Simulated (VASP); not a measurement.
# TiO2 (Fm-3m) in VASP: further runs

The runs below take TiO2 through G0W0 quasiparticle levels, with r2SCAN.

Program: VASP 6.6.1. These are calculated values, not measurements. Logs are shortened: lines on timing, memory, paths and dates and some standing lists are left out, and cuts for length are marked.

### Step 1. The cell of the first run

The structure is cubic, space group Fm-3m (No. 225). Conventional cell: a = 4.794 Å, b = 4.794 Å, c = 4.794 Å, α = 90.00°, β = 90.00°, γ = 90.00°. Within 2.7 Å of Ti (site symmetry m-3m) lie 8 O at 2.08 Å. Within 2.7 Å of O (site symmetry -43m) lie 4 Ti at 2.08 Å and 6 O at 2.40 Å.

### Step 2. G0W0 quasiparticle levels, r2SCAN

Input file POSCAR:

```
TiO2
1.0
    0.0000000000      2.3968272579      2.3968272579
    2.3968272579      0.0000000000      2.3968272579
    2.3968272579      2.3968272579      0.0000000000
Ti O
1 2
Direct
    0.0000000000      0.0000000000      0.0000000000
    0.2500000000      0.2500000000      0.2500000000
    0.7500000000      0.7500000000      0.7500000000
```

Input file INCAR.step1:

```
SYSTEM = TiO2
ALGO     = Normal         ! electronic algorithm
EDIFF    = 1E-8           ! SCF threshold, eV
ENCUT    = 500            ! plane-wave cutoff, eV
ISMEAR   = 0              ! smearing method
LASPH    = .TRUE.         ! aspherical terms in the spheres
LCHARG   = .FALSE.        ! write CHGCAR
LMIXTAU  = .TRUE.       
LREAL    = .FALSE.        ! projectors in reciprocal space
LWAVE    = .TRUE.         ! write WAVECAR
METAGGA  = R2SCAN         ! meta-GGA
NELM     = 80             ! most SCF steps
PREC     = Accurate       ! precision mode
SIGMA    = 0.01           ! smearing width, eV
```

Input file INCAR.step2:

```
SYSTEM = TiO2
ALGO     = Exact          ! electronic algorithm
EDIFF    = 1E-8           ! SCF threshold, eV
ENCUT    = 500            ! plane-wave cutoff, eV
ISMEAR   = 0              ! smearing method
ISTART   = 1            
LASPH    = .TRUE.         ! aspherical terms in the spheres
LCHARG   = .FALSE.        ! write CHGCAR
LMIXTAU  = .TRUE.       
LOPTICS  = .TRUE.         ! frequency-dependent dielectric function
LREAL    = .FALSE.        ! projectors in reciprocal space
LWAVE    = .TRUE.         ! write WAVECAR
METAGGA  = R2SCAN         ! meta-GGA
NBANDS   = 42             ! bands
NELM     = 1              ! most SCF steps
PREC     = Accurate       ! precision mode
SIGMA    = 0.01           ! smearing width, eV
```

Input file INCAR.step3:

```
SYSTEM = TiO2
ALGO     = EVGW0          ! electronic algorithm
EDIFF    = 1E-8           ! SCF threshold, eV
ENCUT    = 500            ! plane-wave cutoff, eV
ENCUTGW  = 60             ! cutoff of the response function
ISMEAR   = 0              ! smearing method
ISTART   = 1            
LASPH    = .TRUE.         ! aspherical terms in the spheres
LCHARG   = .FALSE.        ! write CHGCAR
LMIXTAU  = .TRUE.       
LREAL    = .FALSE.        ! projectors in reciprocal space
LWAVE    = .FALSE.        ! write WAVECAR
METAGGA  = R2SCAN         ! meta-GGA
NBANDS   = 42             ! bands
NBANDSGW = 20           
NELMGW   = 1            
NOMEGA   = 48             ! frequency points
PREC     = Accurate       ! precision mode
PRECFOCK = Fast         
SIGMA    = 0.01           ! smearing width, eV
```

Input file KPOINTS:

```
k-points
0
G
  4 4 4
  0 0 0
```

Potentials or basis: VASP PAW PBE potentials, release 64 (Ti_sv_GW, O_GW).

Command:

```bash
cat potpaw_PBE.64/Ti_sv_GW/POTCAR potpaw_PBE.64/O_GW/POTCAR > POTCAR
cp INCAR.step1 INCAR
mpirun -np 1 vasp_std > vasp.out
cp INCAR.step2 INCAR
mpirun -np 1 vasp_std > vasp.out
cp INCAR.step3 INCAR
mpirun -np 1 vasp_std > vasp.out
```

OUTCAR:

```text
SYSTEM = TiO2
   EDIFF = 1E-8
   ENCUT = 500
   ENCUTGW = 60
   ISMEAR = 0
   ISTART = 1
   LASPH = .TRUE.
   LREAL = .FALSE.
   METAGGA = R2SCAN
   NELMGW = 1
   PREC = Accurate
   PRECFOCK = Fast

 ion  position               nearest neighbor table
   1  0.000  0.000  0.000-   3 2.08   3 2.08   3 2.08   2 2.08   3 2.08   2 2.08   2 2.08   2 2.08

   2  0.250  0.250  0.250-   1 2.08   1 2.08   1 2.08   1 2.08
   3  0.750  0.750  0.750-   1 2.08   1 2.08   1 2.08   1 2.08

  LATTYP: Found a face centered cubic cell.
 ALAT       =     4.7936545158

  Lattice vectors:

 A1 = (   0.0000000000,   2.3968272579,   2.3968272579)
 A2 = (   2.3968272579,   0.0000000000,   2.3968272579)
 A3 = (   2.3968272579,   2.3968272579,   0.0000000000)

Analysis of symmetry for initial positions (statically):
=====================================================================
 Subroutine PRICEL returns:
 Original cell was already a primitive cell.

 Routine SETGRP: Setting up the symmetry group for a
 face centered cubic supercell.

 Subroutine GETGRP returns: Found 48 space group operations
 (whereof 48 operations were pure point group operations)
 out of a pool of 48 trial point group operations.

The static configuration has the point symmetry O_h .

Analysis of symmetry for dynamics (positions and initial velocities):
=====================================================================
 Subroutine PRICEL returns:
 Original cell was already a primitive cell.

 Routine SETGRP: Setting up the symmetry group for a
 face centered cubic supercell.

 Subroutine GETGRP returns: Found 48 space group operations
 (whereof 48 operations were pure point group operations)
 out of a pool of 48 trial point group operations.

The dynamic configuration has the point symmetry O_h .

 Subroutine INISYM returns: Found 48 space group operations
 (whereof 48 operations are pure point group operations),
 and found     1 'primitive' translations

----------------------------------------------------------------------------------------

                                     Primitive cell

  volume of cell :      27.5385

[... 41 lines left out ...]
 ===========================================

 Found      8 irreducible k-points:

 Following reciprocal coordinates:
            Coordinates               Weight
  0.000000  0.000000  0.000000      1.000000
  0.250000  0.000000  0.000000      8.000000
  0.500000  0.000000  0.000000      4.000000
  0.250000  0.250000  0.000000      6.000000
  0.500000  0.250000  0.000000     24.000000
 -0.250000  0.250000  0.000000     12.000000
  0.500000  0.500000  0.000000      3.000000
 -0.250000  0.500000  0.250000      6.000000
   k-points           NKPTS =      8   k-points in BZ     NKDIM =     64   number of bands    NBANDS=     42
   number of dos      NEDOS =    301   number of ions     NIONS =      3
   total plane-waves  NPLWV =  21952
   dimension x,y,z NGX =    28 NGY =   28 NGZ =   28
   dimension x,y,z NGXF=    56 NGYF=   56 NGZF=   56
   ions per type =               1   2
   NGX,Y,Z   is equivalent  to a cutoff of  13.73, 13.73, 13.73 a.u.
   NGXF,Y,Z  is equivalent  to a cutoff of  27.47, 27.47, 27.47 a.u.
 SYSTEM =  TiO2
   PREC   = accura    normal or accurate (medium, high low for compatibility)
   ISTART =      1    job   : 0-new  1-cont  2-samecut
   ICHARG =      0    charge: 1-file 2-atom 10-const
   ISPIN  =      1    spin polarized calculation?
   LNONCOLLINEAR =      F non collinear calculations
   LSORBIT =      F    spin-orbit coupling
   LASPH  =      T    aspherical Exc in radial PAW
   ENCUT  =  500.0 eV  36.75 Ry    6.06 a.u.   6.18  6.18  6.18*2*pi/ulx,y,z
   NELM   =     60;   NELMIN=  2; NELMDL=  0     # of ELM steps
   EDIFF  = 0.1E-07   stopping-criterion for ELM
   LREAL  =      F    real-space projection
   EDIFFG = 0.1E-06   stopping-criterion for IOM
   NSW    =      0    number of steps for IOM
   IBRION =     -1    ionic relax: 0-MD 1-quasi-New 2-CG
   NFREE  =      0    steps in history (QN), initial steepest desc. (CG)
   ISIF   =      0    stress and relaxation
   ISYM   =      3    0-nonsym 1-usesym 2-fastsym
   POTIM  = 0.5000    time-step for ionic-motion
   TEBEG  =    0.0;   TEEND  =   0.0 temperature during run
   PSTRESS=    0.0 pullay stress
   NELECT =      24.0000    total number of electrons
   NUPDOWN=      -1.0000    fix difference up-down
   EMIN   =  10.00;   EMAX   =-10.00  energy-range for DOS
   EFERMI =   0.00;   METHOD = LEGACY
   ISMEAR =     0;   SIGMA  =   0.01  broadening in eV -4-tet -1-fermi 0-gaus
   EFERMI_NEDOS =   21; number of points for ismear=-14 and -15
   IALGO  =     38    algorithm
   IMIX   =      4    mixing-type and parameters
     AMIX     =   0.40;   BMIX     =  1.00
     AMIX_MAG =   1.60;   BMIX_MAG =  1.00
  volume/ion in A,a.u.               =       9.18        61.95
  Fermi-wavevector in a.u.,A,eV,Ry     =   1.563742  2.955044 33.270189  2.445290
  Thomas-Fermi vector in A             =   2.666469
   LORBIT       =      0    0 simple, 1 ext, 2 COOP (PROOUT), +10 PAW based schemes
   METAGGA = R2SCAN    functional components
   LHFCALC =     T    Hartree Fock is set to
   PRECFOCK=fast      Normal, Fast or Accurate (Low or Medium for compatibility)
   ENCUT4O =  -1.0   cutoff for four orbital integrals eV
   NKREDX  =     1    reduce k-point grid by
   NKREDY  =     1    reduce k-point grid by
   NKREDZ  =     1    reduce k-point grid by
   AEXX    =    1.0000 exact exchange contribution
   HFSCREEN=    0.0000 screening length (either q_TF or 0.3 A-1)
   HFSCREENC=   0.0000 screening length for correlation (either q_TF or 0.3 A-1)
   ENCUTFOCK=  -1.0 apply spherical cutoff to Coloumb kernel
   IVDW    =     0    specifies the selected vdW correction
   LEPSILON=     F    determine dielectric tensor
   LRPA    =     F    only Hartree local field effects (RPA)
   LRPAFORCE           =     F    calculate RPA forces
   ENCUTGW             =  60.0    cutoff for response function in eV
   ENCUTGWSOFT         =  48.0    soft cutoff for Coulomb kernel in GW response function in eV
   ENCUTLF             =  -1.0    cutoff for local field effects
   NELMGW              =     1    number of iterations in solving QP/BSE equation
   NELMHF              =     1    number of iterations in the inner HF iteration
   NKREDLFX            =     1    NKREDLFY  =   1   NKREDLFZ  =   1
 non-spin polarized calculation
 Gauss-broadening in eV      SIGMA  =   0.01
  energy-cutoff  :      500.00
  volume of cell :       27.54
 maximum number of plane-waves:       725
 NGX is ok and might be reduce to    28
  NGX = 14; NGY = 14; NGZ = 14
   NGX = 13   NGY = 13   NGZ = 13
 maximum number of plane-waves:        34
 NGX is ok and might be reduce to    10

 QP shifts <psi_nk| G(iteration)W_0 |psi_nk>: iteration 1
 for sc-GW calculations column KS-energies equals QP-energies in previous step
 and V_xc(KS)=  KS-energies - (<T + V_ion + V_H > + <T+V_H+V_ion>^1  + <V_x>^1)

 k-point   1 :       0.0000    0.0000    0.0000
  band No.  KS-energies  QP-energies   sigma(KS)   V_xc(KS)     V^pw_x(r,r')   Z            occupation Imag(sigma)

      1     -52.9748     -54.6512     -29.7379     -27.0179     -41.6317       0.6163       2.0000       1.5334
      2     -27.9856     -28.3658     -25.8319     -25.2636     -34.5589       0.6690       2.0000       1.0098
      3     -27.9856     -28.3658     -25.8319     -25.2636     -34.5589       0.6690       2.0000       1.0098
      4     -27.9856     -28.3658     -25.8319     -25.2636     -34.5589       0.6690       2.0000       1.0098
      5     -13.7246     -14.2187     -21.0763     -20.3441     -30.7976       0.6748       2.0000       1.7148
      6      -9.8925     -10.7447     -23.7576     -22.5751     -32.2724       0.7208       2.0000       1.2276
[... 167 lines left out ...]
      6     -11.6012     -12.2744     -22.6920     -21.7163     -31.6289       0.6899       2.0000       1.3621
[... 12 lines left out ...]
     19      24.2564      25.3434     -13.0663     -14.3875      -7.4177       0.8227       0.0000      -0.8532
     20      24.6811      25.6034     -12.0261     -13.1101      -6.4510       0.8509       0.0000      -0.9750
```

Run time: 2 min. Hardware: 1 thread of Intel Xeon Platinum 8488C (Sapphire Rapids), shared host; peak memory 0.26 GiB.

What came out:

```yaml
Band_gap_on_the_k_mesh_mean-field_level: 1.51 eV, indirect (least direct gap 2.21 eV)
Quasiparticle_gap: 2.58 eV
Least_direct_quasiparticle_gap: 3.23 eV
```

Caveat: the k points lie up to 0.57 Å⁻¹ apart; screening cutoff and mesh are small and nothing is extrapolated, so the quasiparticle values aren't converged. A k mesh can miss the band edges.

### Step 3. G0W0 quasiparticle levels, r2SCAN

POSCAR is that of step 2.

Input file INCAR.step1:

```
PREC     = Accurate       # precision mode
ENCUT    = 500            # plane-wave cutoff, eV
EDIFF    = 1E-8           # SCF threshold, eV
ISMEAR   = 0              # smearing method
SIGMA    = 0.01           # smearing width, eV
LREAL    = F              # projectors in reciprocal space
LASPH    = T              # aspherical terms in the spheres
NELM     = 100            # most SCF steps
ALGO     = Normal         # electronic algorithm
LWAVE    = T              # write WAVECAR
LCHARG   = F              # write CHGCAR
METAGGA  = R2SCAN         # meta-GGA
LMIXTAU  = T
```

Input file INCAR.step2:

```
PREC     = Accurate       # precision mode
ENCUT    = 500            # plane-wave cutoff, eV
EDIFF    = 1E-8           # SCF threshold, eV
ISMEAR   = 0              # smearing method
SIGMA    = 0.01           # smearing width, eV
LREAL    = F              # projectors in reciprocal space
LASPH    = T              # aspherical terms in the spheres
NELM     = 1              # most SCF steps
ALGO     = Exact          # electronic algorithm
LWAVE    = T              # write WAVECAR
LCHARG   = F              # write CHGCAR
METAGGA  = R2SCAN         # meta-GGA
LMIXTAU  = T            
NBANDS   = 48             # bands
LOPTICS  = T              # frequency-dependent dielectric function
ISTART   = 1
```

Input file INCAR.step3:

```
PREC     = Accurate       # precision mode
ENCUT    = 500            # plane-wave cutoff, eV
EDIFF    = 1E-8           # SCF threshold, eV
ISMEAR   = 0              # smearing method
SIGMA    = 0.01           # smearing width, eV
LREAL    = F              # projectors in reciprocal space
LASPH    = T              # aspherical terms in the spheres
ALGO     = EVGW0          # electronic algorithm
LWAVE    = F              # write WAVECAR
LCHARG   = F              # write CHGCAR
METAGGA  = R2SCAN         # meta-GGA
LMIXTAU  = T            
NELMGW   = 1            
NBANDS   = 48             # bands
ENCUTGW  = 60             # cutoff of the response function
NOMEGA   = 48             # frequency points
PRECFOCK = Fast         
ISTART   = 1            
NBANDSGW = 20
```

Input file KPOINTS:

```
regular mesh
0
Gamma
  4 4 4
```

Potentials or basis: VASP PAW PBE potentials, release 64 (Ti_sv_GW, O_GW).

Command:

```bash
cat potpaw_PBE.64/Ti_sv_GW/POTCAR potpaw_PBE.64/O_GW/POTCAR > POTCAR
cp INCAR.step1 INCAR
mpirun -np 1 vasp_std > vasp.out
cp INCAR.step2 INCAR
mpirun -np 1 vasp_std > vasp.out
cp INCAR.step3 INCAR
mpirun -np 1 vasp_std > vasp.out
```

OUTCAR:

```text
PREC = Accurate
   ENCUT = 500
   EDIFF = 1E-8
   ISMEAR = 0
   LREAL = F
   LASPH = T
   METAGGA = R2SCAN
   NELMGW = 1
   ENCUTGW = 60
   PRECFOCK = Fast
   ISTART = 1

 ion  position               nearest neighbor table
   1  0.000  0.000  0.000-   3 2.08   3 2.08   3 2.08   2 2.08   3 2.08   2 2.08   2 2.08   2 2.08

   2  0.250  0.250  0.250-   1 2.08   1 2.08   1 2.08   1 2.08
   3  0.750  0.750  0.750-   1 2.08   1 2.08   1 2.08   1 2.08

  LATTYP: Found a face centered cubic cell.
 ALAT       =     4.7936545158

  Lattice vectors:

 A1 = (   0.0000000000,   2.3968272579,   2.3968272579)
 A2 = (   2.3968272579,   0.0000000000,   2.3968272579)
 A3 = (   2.3968272579,   2.3968272579,   0.0000000000)

Analysis of symmetry for initial positions (statically):
=====================================================================
 Subroutine PRICEL returns:
 Original cell was already a primitive cell.

 Routine SETGRP: Setting up the symmetry group for a
 face centered cubic supercell.

 Subroutine GETGRP returns: Found 48 space group operations
[... 123 lines left out ...]
  volume/ion in A,a.u.               =       9.18        61.95
  Fermi-wavevector in a.u.,A,eV,Ry     =   1.563742  2.955044 33.270189  2.445290
  Thomas-Fermi vector in A             =   2.666469
   LORBIT       =      0    0 simple, 1 ext, 2 COOP (PROOUT), +10 PAW based schemes
   METAGGA = R2SCAN    functional components
   LHFCALC =     T    Hartree Fock is set to
   PRECFOCK=fast      Normal, Fast or Accurate (Low or Medium for compatibility)
   ENCUT4O =  -1.0   cutoff for four orbital integrals eV
   NKREDX  =     1    reduce k-point grid by
   NKREDY  =     1    reduce k-point grid by
   NKREDZ  =     1    reduce k-point grid by
   AEXX    =    1.0000 exact exchange contribution
   HFSCREEN=    0.0000 screening length (either q_TF or 0.3 A-1)
   HFSCREENC=   0.0000 screening length for correlation (either q_TF or 0.3 A-1)
   ENCUTFOCK=  -1.0 apply spherical cutoff to Coloumb kernel
   IVDW    =     0    specifies the selected vdW correction
   LEPSILON=     F    determine dielectric tensor
   LRPA    =     F    only Hartree local field effects (RPA)
   LRPAFORCE           =     F    calculate RPA forces
   ENCUTGW             =  60.0    cutoff for response function in eV
   ENCUTGWSOFT         =  48.0    soft cutoff for Coulomb kernel in GW response function in eV
   ENCUTLF             =  -1.0    cutoff for local field effects
   NELMGW              =     1    number of iterations in solving QP/BSE equation
   NELMHF              =     1    number of iterations in the inner HF iteration
   NKREDLFX            =     1    NKREDLFY  =   1   NKREDLFZ  =   1
 non-spin polarized calculation
 Gauss-broadening in eV      SIGMA  =   0.01
  energy-cutoff  :      500.00
  volume of cell :       27.54
 maximum number of plane-waves:       725
 NGX is ok and might be reduce to    28
  NGX = 14; NGY = 14; NGZ = 14
   NGX = 13   NGY = 13   NGZ = 13
 maximum number of plane-waves:        34
 NGX is ok and might be reduce to    10

 QP shifts <psi_nk| G(iteration)W_0 |psi_nk>: iteration 1
 for sc-GW calculations column KS-energies equals QP-energies in previous step
 and V_xc(KS)=  KS-energies - (<T + V_ion + V_H > + <T+V_H+V_ion>^1  + <V_x>^1)

 k-point   1 :       0.0000    0.0000    0.0000
  band No.  KS-energies  QP-energies   sigma(KS)   V_xc(KS)     V^pw_x(r,r')   Z            occupation Imag(sigma)

      1     -52.9748     -54.6305     -29.6967     -27.0179     -41.6317       0.6181       2.0000       1.5325
      2     -27.9856     -28.3727     -25.8414     -25.2636     -34.5589       0.6700       2.0000       1.0014
      3     -27.9856     -28.3727     -25.8414     -25.2636     -34.5589       0.6700       2.0000       1.0014
      4     -27.9856     -28.3727     -25.8414     -25.2636     -34.5589       0.6700       2.0000       1.0014
      5     -13.7246     -14.2153     -21.0698     -20.3441     -30.7976       0.6762       2.0000       1.6897
      6      -9.8925     -10.7437     -23.7544     -22.5751     -32.2724       0.7218       2.0000       1.2123
[... 167 lines left out ...]
      6     -11.6012     -12.2722     -22.6867     -21.7163     -31.6289       0.6914       2.0000       1.3445
[... 12 lines left out ...]
     19      24.2564      25.2156     -13.2214     -14.3875      -7.4177       0.8226       0.0000      -0.8538
     20      24.6811      25.4913     -12.1575     -13.1101      -6.4510       0.8506       0.0000      -0.9720
```

OUTCAR.step2:

```text
PREC = Accurate
   ENCUT = 500
   EDIFF = 1E-8
   ISMEAR = 0
   LREAL = F
[... 758 lines left out ...]
     0.00000     9.04327     9.04327     9.04327    -0.00000     0.00000     0.00000
     1.47232    10.20202    10.20202    10.20202    -0.00000     0.00000    -0.00000
     2.94464    12.42785    12.42785    12.42785    -0.00000     0.00000    -0.00000
     4.41696     5.85345     5.85345     5.85345    -0.00000     0.00000    -0.00000
     5.88928     3.77369     3.77369     3.77369     0.00000     0.00000     0.00000
     7.36160    -5.94974    -5.94974    -5.94974     0.00000    -0.00000    -0.00000
[... 92 lines left out ...]
   144.28731     0.95363     0.95363     0.95363     0.00000     0.00000    -0.00000
   145.75963     0.95463     0.95463     0.95463     0.00000     0.00000    -0.00000
```

Run time: 5.2 min. Hardware: 1 thread of AMD EPYC 7R13, shared host; peak memory 0.23 GiB.

Results:

```
Band gap on the k mesh, mean-field level : 1.51 eV, indirect (least direct gap 2.21 eV)
Quasiparticle gap                        : 2.58 eV
Least direct quasiparticle gap           : 3.22 eV
```

Caveat: the k points lie up to 0.57 Å⁻¹ apart; screening cutoff and mesh are small and nothing is extrapolated, so the quasiparticle values aren't converged.

A closer look at the VASP input:

The output of the VASP runs behind these results holds a warning:

```
Automatic setting of frequency mesh for GW failed. Frequency mesh
properly not suitable for determining QP energies. Consider
increasing number of kpoints.
```

The frequency grid is too coarse. The warning speaks of k-points, but it appears when OMEGAMAX/NOMEGA is more than about half the Kohn–Sham gap, and a denser frequency grid ends it on the same k mesh.

Each run in the table below was done again with the change shown and all else as before, and then once more to test whether that is enough. The warning no longer appears.

| run | change | quantity | first run | second run | third run |
| --- | --- | --- | --- | --- | --- |
| TiO2, r2SCAN, 4×4×4 mesh, NBANDS 48 | NOMEGA 48 → 96, OMEGAMAX default → 30, then NOMEGA 192 | quasiparticle gap (eV) | 2.58 | 2.35 | 2.35 |
| TiO2, r2SCAN, 4×4×4 mesh, NBANDS 42 | NOMEGA 48 → 96, OMEGAMAX default → 30, then NOMEGA 192 | quasiparticle gap (eV) | 2.58 | 2.36 | 2.36 |

The first change moves the values by up to 0.23 eV, and the next by less than 0.01 eV, which is a guide to the uncertainty that this setting still leaves. The k mesh, the bands and the response cutoff are unchanged, so this says nothing about their convergence.

All runs used VASP 6.6.1, the later ones in a build with local bug fixes that don't change this comparison. The second runs took 103 s to 281 s each on one core of an Intel Xeon, on a shared host.
